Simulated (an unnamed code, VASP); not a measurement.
## Te2Mo in two plane-wave programs

Wanted: the spread between two codes on one cell, functional and k mesh. The cell is taken from a series of runs on this material, whose earlier steps may have relaxed, scaled, displaced or heated it; both programs get it as it stands.

Method: plane waves, with VASP 6.6.1 beside it; PBEsol, in the unnamed code.

## (1) The structure

The cell holds 3 atoms: 1 Mo and 2 Te. Cell: a = 3.430 Å, b = 3.559 Å, c = 30.424 Å, α = 90.0°, β = 90.0°, γ = 118.8°. Vacuum lies along c.

Coordinates:

```xyz
3
Lattice="3.4296 0.0000 0.0000 -1.7148 3.1186 0.0000 0.0000 0.0000 30.4240" Properties=species:S:1:pos:R:3
Mo    0.0000    0.0000   10.0000
Te    0.0000    2.0490   11.8242
Te    1.7148    1.0696    8.1758
```

## (2) VASP: zone-centre phonons, PBEsol

Second derivatives magnify differences that forces hide, and they need a tight electronic threshold.

Lines of VASP's logs that name or quote its potential files are left out.

INCAR reads:

```
SYSTEM = Te2Mo
PREC = Accurate
ENCUT = 500
EDIFF = 1E-08
NELM = 120
ISMEAR = 1
SIGMA = 0.2
LREAL = .FALSE.
ALGO = Normal
GGA = PS
NBANDS = 19
LASPH = .TRUE.
LORBIT = 11
LWAVE = .FALSE.
LCHARG = .FALSE.
ISIF = 2
LDIPOL = .TRUE.
IDIPOL = 3
DIPOL = 0.5 0.5 0.329
LVHAR = .TRUE.
IBRION = 8
GGA_COMPAT = .FALSE.
NELMDL = -8
KPAR = 2
```

POSCAR reads:

```
Te2Mo
1.0
    3.4296028271      0.0000000000      0.0000000000
   -1.7148014135      3.1186293317      0.0000000000
    0.0000000000      0.0000000000     30.4240000000
Mo Te
1 2
Direct
    0.0000000000      0.0000000000      0.3286878780
    0.3285070956      0.6570141911      0.3886467143
    0.6714929044      0.3429858089      0.2687290417
```

KPOINTS reads:

```
Automatic mesh
0
Gamma
15 15 1
0 0 0
```

Potentials, in the order of the species: Mo_sv and Te (PBE family, release 64).

Run with:

```bash
mpirun -np 2 vasp_std
```

Numbers of over 12 decimals in the logs are rounded to 6 here.

Log:

```text
[banner, memory and clock lines left out]
running    2 mpi-ranks, on    1 nodes
 distrk:  each k-point on    1 cores,    2 groups
 distr:  one band on    1 cores,    1 groups

 POSCAR found type information on POSCAR MoTe
 POSCAR found :  2 types and       3 ions
|                                                                             |
|               ----> ADVICE to this user running VASP <----                  |
|                                                                             |
|     You enforced a specific xc type in the INCAR file but a different       |
|     [... a line on the potential file left out ...]
|     I HOPE YOU KNOW WHAT YOU ARE DOING!                                     |
|                                                                             |

 LDA part: xc-table for (Slater+PW92), standard interpolation
 POSCAR, INCAR and KPOINTS ok, starting setup
 FFT: planning ... GRIDC
 FFT: planning ... GRID_SOFT
 FFT: planning ... GRID
 WAVECAR not read
 entering main loop
       N       E                     dE             d eps       ncg     rms          rms(c)
DAV:   1     0.130402878376E+03    0.13040E+03   -0.11937E+04  3456   0.964E+02
DAV:   2    -0.928058078037E+01   -0.13968E+03   -0.13751E+03  3465   0.193E+02
DAV:   3    -0.195817000386E+02   -0.10301E+02   -0.10221E+02  3372   0.464E+01
DAV:   4    -0.197998946232E+02   -0.21819E+00   -0.21732E+00  3629   0.696E+00
DAV:   5    -0.198023936468E+02   -0.24990E-02   -0.24982E-02  3329   0.819E-01
DAV:   6    -0.198024564962E+02   -0.62849E-04   -0.62847E-04  3643   0.107E-01
DAV:   7    -0.198024572990E+02   -0.80283E-06   -0.80255E-06  3328   0.123E-02
DAV:   8    -0.198024573225E+02   -0.23419E-07   -0.23023E-07  3676   0.159E-03    0.156E+01
DAV:   9    -0.193630999671E+02    0.43936E+00   -0.52452E+00  2480   0.127E+01    0.620E+00
DAV:  10    -0.194011097884E+02   -0.38010E-01   -0.63241E+00  2602   0.113E+01    0.482E+00
DAV:  11    -0.190454376391E+02    0.35567E+00   -0.18737E+00  2518   0.660E+00    0.142E+00
DAV:  12    -0.190495048555E+02   -0.40672E-02   -0.12217E-01  2981   0.185E+00    0.863E-01
DAV:  13    -0.190422696290E+02    0.72352E-02   -0.40497E-02  2670   0.114E+00    0.192E-01
DAV:  14    -0.190422532062E+02    0.16423E-04   -0.12042E-03  3155   0.205E-01    0.106E-01
[...]
DAV:  24    -0.190429132795E+02   -0.50577E-05   -0.15221E-07  2691   0.983E-04    0.121E-03
DAV:  25    -0.190429155170E+02   -0.22375E-05   -0.21729E-08  2400   0.420E-04    0.416E-04
DAV:  26    -0.190429168951E+02   -0.13780E-05   -0.13802E-08  2354   0.442E-04    0.498E-04
DAV:  27    -0.190429175213E+02   -0.62628E-06   -0.40190E-09  2365   0.283E-04    0.316E-04
DAV:  28    -0.190429177152E+02   -0.19385E-06    0.94129E-10  2149   0.161E-04    0.101E-04
DAV:  29    -0.190429177690E+02   -0.53848E-07    0.21834E-09  1951   0.113E-04    0.714E-05
DAV:  30    -0.190429177831E+02   -0.14025E-07    0.26867E-09  1732   0.304E-05    0.255E-05
DAV:  31    -0.190429177901E+02   -0.70418E-08    0.27160E-09  1691   0.187E-05
   1 F= -.19042918E+02 E0= -.19043974E+02  d E =0.316747E-02
 Linear response reoptimize wavefunctions to high precision
DAV:   1    -0.190429177920E+02   -0.18599E-08    0.27391E-09  1829   0.115E-05
DAV:   2    -0.190429177920E+02    0.90949E-11    0.27531E-09  1535   0.387E-06
DAV:   3    -0.190429177920E+02   -0.36380E-10    0.27534E-09  1468   0.193E-06
 Linear response DOF=           6
 Linear response progress:
  Degree of freedom:   1/  6
       N       E                     dE             d eps       ncg     rms          rms(c)
RMM:   1    -0.777875516303E+00   -0.77788E+00    0.42284E+00  2624   0.212E+01
RMM:   2    -0.577085620158E+00    0.20079E+00   -0.30880E-01  3682   0.378E+00    0.114E-01
RMM:   3    -0.577821460961E+00   -0.73584E-03   -0.60990E-03  4739   0.514E-01    0.580E-02
RMM:   4    -0.577180729446E+00    0.64073E-03   -0.49120E-04  5295   0.136E-01    0.236E-02
RMM:   5    -0.577002061486E+00    0.17867E-03   -0.78668E-05  5424   0.455E-02    0.461E-03
[...]
RMM:  15    -0.577077081568E+00   -0.13624E-06   -0.49619E-08  5528   0.628E-05    0.135E-06
RMM:  16    -0.577077084237E+00   -0.26695E-08    0.66667E-09  5690   0.362E-05    0.140E-06
 first order change of Fermi-energy   0.58048E-03
 force on displaced ion       1 direction 1 :  -8.107   0.000   0.000
 Linear response progress:
  Degree of freedom:   2/  6
       N       E                     dE             d eps       ncg     rms          rms(c)
RMM:   1    -0.788512956097E+00   -0.78851E+00    0.40866E+00  2569   0.212E+01
RMM:   2    -0.584573043863E+00    0.20394E+00   -0.31138E-01  3682   0.388E+00    0.109E-01
RMM:   3    -0.585393034577E+00   -0.81999E-03   -0.55397E-03  4791   0.516E-01    0.579E-02
RMM:   4    -0.584840493606E+00    0.55254E-03   -0.41820E-04  5302   0.131E-01    0.220E-02
RMM:   5    -0.584690341969E+00    0.15015E-03   -0.64834E-05  5485   0.427E-02    0.570E-03
RMM:   6    -0.584709749479E+00   -0.19408E-04   -0.12978E-05  5337   0.151E-02    0.384E-03
RMM:   7    -0.584727940941E+00   -0.18191E-04   -0.61506E-06  5071   0.748E-03    0.182E-03
RMM:   8    -0.584740598892E+00   -0.12658E-04   -0.49103E-07  5161   0.375E-03    0.875E-04
RMM:   9    -0.584743755547E+00   -0.31567E-05   -0.39071E-07  5344   0.174E-03    0.262E-04
[...]
RMM:   6    -0.690787686321E+00   -0.89108E-04   -0.82831E-05  5218   0.412E-02    0.441E-02
RMM:   7    -0.691076318848E+00   -0.28863E-03   -0.10433E-04  4229   0.424E-02    0.234E-02
RMM:   8    -0.691142488365E+00   -0.66170E-04   -0.25081E-05  4782   0.215E-02    0.122E-02
RMM:   9    -0.691144288297E+00   -0.17999E-05   -0.24065E-06  5245   0.738E-03    0.792E-03
RMM:  10    -0.691276311808E+00   -0.13202E-03   -0.64117E-06  4421   0.878E-03    0.724E-03
RMM:  11    -0.691341322081E+00   -0.65010E-04   -0.58143E-06  4537   0.576E-03    0.298E-03
RMM:  12    -0.691373959166E+00   -0.32637E-04   -0.41918E-06  4721   0.417E-03    0.141E-03
RMM:  13    -0.691391490237E+00   -0.17531E-04   -0.98198E-07  4939   0.302E-03    0.194E-03
RMM:  14    -0.691388216240E+00    0.32740E-05   -0.88271E-07  4701   0.219E-03    0.756E-04
[...]
RMM:  21    -0.691369461338E+00   -0.14490E-07   -0.27099E-08  4824   0.332E-05    0.175E-05
RMM:  22    -0.691369580532E+00   -0.11919E-06   -0.49132E-09  5203   0.150E-05    0.112E-05
RMM:  23    -0.691369943792E+00   -0.36326E-06   -0.19422E-09  4711   0.137E-05    0.785E-06
RMM:  24    -0.691370036875E+00   -0.93083E-07   -0.17072E-09  5026   0.613E-06    0.433E-06
RMM:  25    -0.691370272261E+00   -0.23539E-06   -0.13767E-10  4342   0.648E-06    0.336E-06
RMM:  26    -0.691370301468E+00   -0.29207E-07   -0.31112E-09  3806   0.346E-06    0.227E-06
RMM:  27    -0.691370316231E+00   -0.14763E-07    0.14185E-09  3676   0.331E-06    0.806E-07
RMM:  28    -0.691370316069E+00    0.16164E-09   -0.14978E-09  2786   0.239E-06    0.266E-07
 first order change of Fermi-energy   0.10704E+00
 force on displaced ion       1 direction 3 :   0.000   0.560 -42.306
 Linear response progress:
  Degree of freedom:   4/  6
       N       E                     dE             d eps       ncg     rms          rms(c)
RMM:   1    -0.396257899873E-01   -0.39626E-01   -0.11987E-02 10593   0.917E-01
RMM:   2    -0.362541925031E-01    0.33716E-02   -0.40511E-03  7343   0.300E-01    0.691E-02
RMM:   3    -0.363129242456E-01   -0.58732E-04   -0.27811E-04  7308   0.742E-02    0.396E-02
RMM:   4    -0.363183871003E-01   -0.54629E-05   -0.22673E-05  7607   0.233E-02    0.246E-02
RMM:   5    -0.363275149724E-01   -0.91279E-05   -0.65388E-06  7160   0.156E-02    0.262E-03
RMM:   6    -0.363213389714E-01    0.61760E-05   -0.54623E-07  7879   0.407E-03    0.826E-04
RMM:   7    -0.363181941903E-01    0.31448E-05    0.15378E-08  7798   0.104E-03    0.571E-04
RMM:   8    -0.363177503661E-01    0.44382E-06   -0.54470E-08  7358   0.413E-04    0.419E-04
RMM:   9    -0.363174730234E-01    0.27734E-06    0.65590E-09  7239   0.234E-04    0.980E-05
RMM:  10    -0.363174553503E-01    0.17673E-07   -0.76519E-09  8313   0.792E-05    0.498E-05
RMM:  11    -0.363174511213E-01    0.42290E-08   -0.79134E-09  7693   0.199E-05    0.204E-05
 first order change of Fermi-energy  -0.27515E-03
 force on displaced ion       2 direction 1 :  -5.058   0.002   0.000
 Linear response progress:
  Degree of freedom:   5/  6
       N       E                     dE             d eps       ncg     rms          rms(c)
RMM:   1    -0.412453706172E-01   -0.41245E-01   -0.88353E-03  6044   0.936E-01
RMM:   2    -0.377975851975E-01    0.34478E-02   -0.42135E-03  4154   0.304E-01    0.713E-02
RMM:   3    -0.378601001254E-01   -0.62515E-04   -0.28747E-04  4080   0.786E-02    0.421E-02
RMM:   4    -0.378689410574E-01   -0.88409E-05   -0.22396E-05  4163   0.276E-02    0.259E-02
RMM:   5    -0.378844592800E-01   -0.15518E-04   -0.20816E-05  3834   0.243E-02    0.160E-02
RMM:   6    -0.378813902736E-01    0.30690E-05   -0.41388E-06  3817   0.155E-02    0.216E-03
RMM:   7    -0.378758068133E-01    0.55835E-05   -0.31405E-07  4430   0.434E-03    0.902E-04
RMM:   8    -0.378736060668E-01    0.22007E-05   -0.35282E-08  4320   0.888E-04    0.623E-04
RMM:   9    -0.378733765942E-01    0.22947E-06   -0.20233E-09  4293   0.310E-04    0.278E-04
RMM:  10    -0.378731649124E-01    0.21168E-06   -0.36526E-09  4390   0.146E-04    0.601E-05
RMM:  11    -0.378730857180E-01    0.79194E-07    0.42498E-09  4431   0.450E-05    0.173E-05
RMM:  12    -0.378730880673E-01   -0.23493E-08   -0.64992E-09  4315   0.172E-05    0.800E-06
 first order change of Fermi-energy   0.75046E-01
 force on displaced ion       2 direction 2 :  -0.000  -4.634   0.282
 Linear response progress:
  Degree of freedom:   6/  6
       N       E                     dE             d eps       ncg     rms          rms(c)
RMM:   1    -0.122987148284E+00   -0.12299E+00   -0.54176E-02  6324   0.167E+00
RMM:   2    -0.860814906986E-01    0.36906E-01   -0.13882E-02  4199   0.584E-01    0.322E-01
RMM:   3    -0.816182893969E-01    0.44632E-02   -0.24044E-02  4259   0.475E-01    0.225E-01
RMM:   4    -0.790387800463E-01    0.25795E-02   -0.17028E-03  3752   0.182E-01    0.103E-01
RMM:   5    -0.790668990148E-01   -0.28119E-04   -0.20478E-04  3875   0.727E-02    0.827E-02
RMM:   6    -0.791503536140E-01   -0.83455E-04   -0.12910E-04  3838   0.607E-02    0.392E-02
RMM:   7    -0.792263664590E-01   -0.76013E-04   -0.27023E-05  3955   0.278E-02    0.138E-02
RMM:   8    -0.793024805222E-01   -0.76114E-04   -0.66258E-06  4393   0.113E-02    0.306E-03
RMM:   9    -0.793479783732E-01   -0.45498E-04   -0.12806E-06  4213   0.354E-03    0.162E-03
RMM:  10    -0.793768113255E-01   -0.28833E-04   -0.66892E-07  4029   0.242E-03    0.801E-04
RMM:  11    -0.794071327936E-01   -0.30321E-04   -0.70592E-07  3995   0.210E-03    0.534E-04
RMM:  12    -0.794202242035E-01   -0.13091E-04   -0.66510E-07  4359   0.159E-03    0.470E-04
RMM:  13    -0.794230582867E-01   -0.28341E-05   -0.96744E-08  4215   0.631E-04    0.143E-04
RMM:  14    -0.794233872293E-01   -0.32894E-06   -0.37458E-07  4644   0.896E-04    0.213E-04
RMM:  15    -0.794220245128E-01    0.13627E-05    0.88413E-09  4351   0.297E-04    0.853E-05
RMM:  16    -0.794205728445E-01    0.14517E-05    0.42299E-08  4531   0.271E-04    0.687E-05
RMM:  17    -0.794193386680E-01    0.12342E-05   -0.54972E-08  4486   0.156E-04    0.543E-05
RMM:  18    -0.794190082338E-01    0.33043E-06    0.19221E-08  4308   0.580E-05    0.227E-05
RMM:  19    -0.794187208069E-01    0.28743E-06    0.35140E-08  4261   0.389E-05    0.168E-05
RMM:  20    -0.794187291444E-01   -0.83374E-08    0.76298E-09  4182   0.139E-05    0.708E-06
 first order change of Fermi-energy  -0.16116E+00
 force on displaced ion       2 direction 3 :   0.000   0.284  -4.489
 Linear response finished
```

Parts of OUTCAR (step 2):

```text
ion  position               nearest neighbor table
   1  0.000  0.000  0.329-   3 2.72   2 2.72   3 2.72   2 2.72   3 2.74   2 2.74
   2  0.329  0.657  0.389-   1 2.72   1 2.72   1 2.74
   3  0.671  0.343  0.269-   1 2.72   1 2.72   1 2.74

  LATTYP: Found a base centered orthorhombic cell.
 ALAT       =     3.4296028271
 B/A-ratio  =     1.8186533479
 C/A-ratio  =     8.8709980525

 Subroutine GETGRP returns: Found  4 space group operations
 (whereof  2 operations were pure point group operations)

The static configuration has the point symmetry C_1h.
 The point group associated with its full space group is C_2h.

 Found     64 irreducible k-points:

   k-points           NKPTS =     64   k-points in BZ     NKDIM =     64   number of bands    NBANDS=     19

   dimension x,y,z NGX =    28 NGY =   28 NGZ =  224
   dimension x,y,z NGXF=    56 NGYF=   56 NGZF=  448

   ENCUT  =  500.0 eV  36.75 Ry    6.06 a.u.   6.25  6.49 55.47*2*pi/ulx,y,z

   NELECT =      26.0000    total number of electrons

 k-points in reciprocal lattice and weights: Automatic mesh
   0.00000000  0.00000000  0.00000000       0.004
   0.06666667 -0.00000000  0.00000000       0.018
   0.13333333  0.00000000  0.00000000       0.018
   0.20000000 -0.00000000  0.00000000       0.018
   0.26666667  0.00000000  0.00000000       0.018
   0.33333333  0.00000000  0.00000000       0.018
   0.40000000 -0.00000000  0.00000000       0.018
   0.46666667  0.00000000  0.00000000       0.018
   0.00000000  0.06666667  0.00000000       0.009
[...]
0.00000000  0.46666667  0.00000000       0.009
   0.06666667  0.46666667  0.00000000       0.009

 dipolmoment           0.000000      0.000000      0.000000 electrons x Angstroem

 average (electrostatic) potential at core
       1 -83.1839       2 -95.9132       3 -95.9132

  Total        0.1395473     -2.5777341      0.0881900     -0.0000000     -0.0006907     -0.0000000
  in kB        0.6870812    -12.6918463      0.4342161     -0.0000000     -0.0034008     -0.0000000
  external PRESSURE =      -3.8568496 kB  Pullay stress =       0.0000000 kB

  energy-cutoff  :      500.00
  volume of cell :      325.40
      direct lattice vectors                 reciprocal lattice vectors
     3.429602827  0.000000000  0.000000000     0.291578953  0.160326845  0.000000000
    -1.714801414  3.118629332  0.000000000     0.000000000  0.320653689  0.000000000
     0.000000000  0.000000000 30.424000000     0.000000000  0.000000000  0.032868788

 POSITION                                       TOTAL-FORCE (eV/Angst)
 -----------------------------------------------------------------------------------
      0.00000      0.00000     10.00000         0.000000      0.000000      0.000000
      0.00000      2.04898     11.82419        -0.000000     -0.000043      0.026494
      1.71480      1.06965      8.17581         0.000000      0.000043     -0.026494
 -----------------------------------------------------------------------------------
    total drift:                               -0.000000     -0.000001      0.000059

 Eigenvectors and eigenvalues of the dynamical matrix
 ----------------------------------------------------

   1 f  =   10.701073 THz    67.236822 2PiTHz  356.949358 cm-1    44.256060 meV
             X         Y         Z           dx          dy          dz
      0.000000  0.000000 10.000000    -0.000000   -0.017826    0.972995
      0.000000  2.048984 11.824188     0.000000    0.007783   -0.162546
      1.714801  1.069646  8.175812     0.000000    0.007783   -0.162546

   2 f  =    5.329022 THz    33.483234 2PiTHz  177.757047 cm-1    22.039055 meV
             X         Y         Z           dx          dy          dz
      0.000000  0.000000 10.000000     0.852751    0.000000    0.000000
      0.000000  2.048984 11.824188    -0.369334   -0.000000    0.000000
      1.714801  1.069646  8.175812    -0.369334   -0.000000    0.000000

   3 f  =    4.933892 THz    31.000556 2PiTHz  164.576914 cm-1    20.404928 meV
             X         Y         Z           dx          dy          dz
      0.000000  0.000000 10.000000     0.000000   -0.852503   -0.024369
      0.000000  2.048984 11.824188    -0.000000    0.369121   -0.008516
      1.714801  1.069646  8.175812    -0.000000    0.369121   -0.008516

   4 f  =    4.788754 THz    30.088630 2PiTHz  159.735646 cm-1    19.804687 meV
             X         Y         Z           dx          dy          dz
      0.000000  0.000000 10.000000    -0.000000   -0.000000    0.000000
      0.000000  2.048984 11.824188    -0.000000   -0.031581    0.706401
      1.714801  1.069646  8.175812     0.000000    0.031581   -0.706401

   5 f  =    3.410059 THz    21.426034 2PiTHz  113.747330 cm-1    14.102865 meV
             X         Y         Z           dx          dy          dz
      0.000000  0.000000 10.000000    -0.000000   -0.000000    0.000000
      0.000000  2.048984 11.824188     0.707107    0.000000    0.000000
      1.714801  1.069646  8.175812    -0.707107   -0.000000   -0.000000

   6 f  =    3.328706 THz    20.914874 2PiTHz  111.033665 cm-1    13.766414 meV
             X         Y         Z           dx          dy          dz
      0.000000  0.000000 10.000000    -0.000000   -0.000000    0.000000
      0.000000  2.048984 11.824188     0.000000   -0.706401   -0.031581
      1.714801  1.069646  8.175812    -0.000000    0.706401    0.031581

   7 f/i=    0.002446 THz     0.015370 2PiTHz    0.081596 cm-1     0.010117 meV
             X         Y         Z           dx          dy          dz
      0.000000  0.000000 10.000000     0.522317   -0.000000    0.000000
      0.000000  2.048984 11.824188     0.602986   -0.000000    0.000000
      1.714801  1.069646  8.175812     0.602986   -0.000000    0.000000

   8 f/i=    0.002868 THz     0.018022 2PiTHz    0.095677 cm-1     0.011862 meV
             X         Y         Z           dx          dy          dz
      0.000000  0.000000 10.000000     0.000000    0.522213   -0.000129
      0.000000  2.048984 11.824188     0.000000    0.603031   -0.000150
      1.714801  1.069646  8.175812     0.000000    0.603031   -0.000150

   9 f/i=    3.524978 THz    22.148088 2PiTHz  117.580602 cm-1    14.578130 meV
             X         Y         Z           dx          dy          dz
      0.000000  0.000000 10.000000     0.000000    0.014648   -0.229537
      0.000000  2.048984 11.824188    -0.000000   -0.006538   -0.688118
      1.714801  1.069646  8.175812    -0.000000   -0.006538   -0.688118

 ELASTIC MODULI CONTR FROM IONIC RELAXATION (kBar)
 Direction    XX          YY          ZZ          XY          YZ          ZX
 --------------------------------------------------------------------------------
 XX        -101.3056    -67.0439   -179.0641     -0.0000     68.1785      0.0000
 YY         -67.0439   -113.1048   -194.4084     -0.0000    -55.4874     -0.0000
 ZZ        -179.0641   -194.4084   -400.3280     -0.0000      9.4091      0.0000
 XY          -0.0000     -0.0000     -0.0000    -23.7384     -0.0000     61.5954
 YZ          68.1785    -55.4874      9.4091     -0.0000   -193.1436     -0.0000
 ZX           0.0000     -0.0000      0.0000     61.5954     -0.0000   -159.8250
 --------------------------------------------------------------------------------

 vacuum level on the upper side and lower side of the slab         2.959         2.959
```

This run has no spin polarisation, so a moment on Mo, if there is one, isn't seen. Energies printed during the response cycles are not total energies of the cell. The PAW data sets were made with PBE, which is usual practice but a small mismatch for other functionals.

## Rerun: the dipole correction in a response run

The input of VASP's phonon run in step 2 combines linear response (IBRION = 8) with the dipole correction (LDIPOL). VASP doesn't warn of that, but in this version the combination can spoil the modes that move atoms along the normal. The modes show it: a free slab can be moved in any direction at no cost, so three of them must be zero, yet only two lie within 10 cm⁻¹ of zero.

The rerun leaves the dipole correction out. Changes to INCAR:

```diff
-LDIPOL = .TRUE.
-IDIPOL = 3
-DIPOL = 0.5 0.5 0.329
-LVHAR = .TRUE.
-KPAR = 2
+KPAR = 16
```

KPAR shares the k points among the ranks. Before and after:

| run | LDIPOL |
| --- | --- |
| first run | on |
| rerun | off |
| finite displacements | on |

The modes in cm⁻¹, with imaginary ones negative and each column sorted, so that a row need not be the same vibration throughout:

| no. | first run | rerun | finite displacements |
| --- | --- | --- | --- |
| 1 | -117.6 | -0.1 | -0.1 |
| 2 | -0.1 | -0.1 | -0.1 |
| 3 | -0.1 | 0.0 | 0.0 |
| 4 | 111.0 | 111.0 | 111.0 |
| 5 | 113.7 | 113.7 | 113.5 |
| 6 | 159.7 | 159.7 | 159.7 |
| 7 | 164.6 | 164.3 | 164.2 |
| 8 | 177.8 | 177.7 | 177.7 |
| 9 | 356.9 | 252.5 | 252.4 |

Finite displacements (IBRION = 6) are an independent check, and do work with the dipole correction. Row by row, the rerun and that check differ by at most 0.3 cm⁻¹. The first run was on 2 MPI ranks of AMD EPYC 7R43 (Zen 3), shared host. The new runs used another build of VASP 6.6.1, on 16 MPI ranks of AMD EPYC (Zen 3) in a virtual machine, shared host.

Row by row, the first run and the rerun differ most at no. 1 (-117.6 against -0.1 cm⁻¹) and no. 9 (356.9 against 252.5 cm⁻¹). These values supersede the first ones. Other numbers and conclusions above still rest on the first settings, and may be off too.

(Part 1 of 2 ends here.)

[Lines on the potential files, build, host, timing and source positions are cut from VASP's logs without a mark.]

[Logs are printed without paths, hosts, clocks, repeated set-up lines and the standing remarks that a program may print on its own settings, such as how far it seeks lower states.]

[Hosts, paths, dates, database ids (printed as entryN), source tags and the programs' standing remarks are cut or masked in the printed files.]

[VASP runs that did not converge can be left out without a line of their own.]
